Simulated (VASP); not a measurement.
Crystal: SiGe3.

```
Si Ge
1.0
     2.98702    0.00000    0.00000
    -1.49351    2.58683    0.00000
     0.00000    0.00000    9.45385
Si Ge
1 3
Cartesian
  1.4935 0.8623 4.7269
  0.0000 1.7246 7.0904
  0.0000 1.7246 2.3635
  1.4935 0.8623 0.0000
```

- Program: VASP 6.6.1
- Task: relaxation of cell and atoms
- Functional: PBE
- Potentials or basis: VASP PAW PBE potentials, release 64 (Si, Ge_d)
- Cutoff: 600 eV
- k mesh: 6 × 6 × 2
- Occupations: gaussian, width 0.1 eV
- Spin: no spin polarisation

At the start: pressure -0.8 GPa; volume 18.26 Å³/atom.

How do energy, volume and symmetry change on relaxing?

Over 7 steps the energy falls by 23.3 meV/atom and the volume is 18.06 Å³/atom (-1.1 %); space group P-6m2 (No. 187, to 0.05 Å).

The path:
```
step  energy change (eV)  largest force (eV/Å)  pressure (GPa)  volume (Å³)
   1              0.0000                0.4210           -0.82        73.05
   2             -0.0396                0.3724            0.44        72.05
   3             -0.0405                0.3683            0.58        71.89
   4             -0.0577                0.3248            0.25        72.32
   5             -0.0843                0.1058           -1.21        73.62
   6             -0.0929                0.0132            0.59        71.98
   7             -0.0930                0.0315            0.10        72.24
```

Final structure:
```
Si Ge
1.0
     2.94558    0.00000    0.00000
    -1.47279    2.55094    0.00000
     0.00000    0.00000    9.61391
Si Ge
1 3
Direct
  0.66667 0.33333 0.50000
  0.33333 0.66667 0.73493
  0.33333 0.66667 0.26507
  0.66667 0.33333 0.00000
```

Caveat: the k points lie up to 0.41 Å⁻¹ apart in the final cell.

The PBE cell relaxation behind this (4 atoms in its input) needed 2.8 min of wall time on one MPI rank of AMD EPYC 9R45 (Zen 5). Launch command: `mpirun -np 1 vasp_std > vasp.out`. The host was shared with other jobs, which can slow a run.

Refining the calculation:

There is a warning in the output of the VASP run above:

```
Your highest band is occupied at some k-points! Unless you are
performing a calculation for an insulator or semiconductor, without
unoccupied bands, you have included TOO FEW BANDS!! Please increase
the parameter NBANDS in file INCAR to ensure that the highest band
is unoccupied at all k-points. It is always recommended to include
a few unoccupied bands to accelerate the convergence of
molecular-dynamics runs (even for insulators or semiconductors),
since the presence of unoccupied bands improves wavefunction
prediction and helps to suppress 'band-crossings'.
```

With 27 bands the highest one wasn't always empty. A run without an empty band can't tell whether further states should be occupied, and if they should, its results are off.

The run was repeated with this line in the INCAR, and nothing else changed:

```
NBANDS = 38
```

The warning no longer appears.

|  | first run | second run |
| --- | --- | --- |
| relaxed volume per atom (Å³) | 18.06 | 18.13 |
| relaxed length of the first cell vector (Å) | 2.946 | 2.954 |
| relaxed length of the third cell vector (Å) | 9.614 | 9.599 |

Here the values hardly move, which could only be known by checking.

Both runs used VASP 6.6.1, the later one in a build with local bug fixes. The second took 106 s on one core of an Intel Xeon 6975P-C, on a shared host.
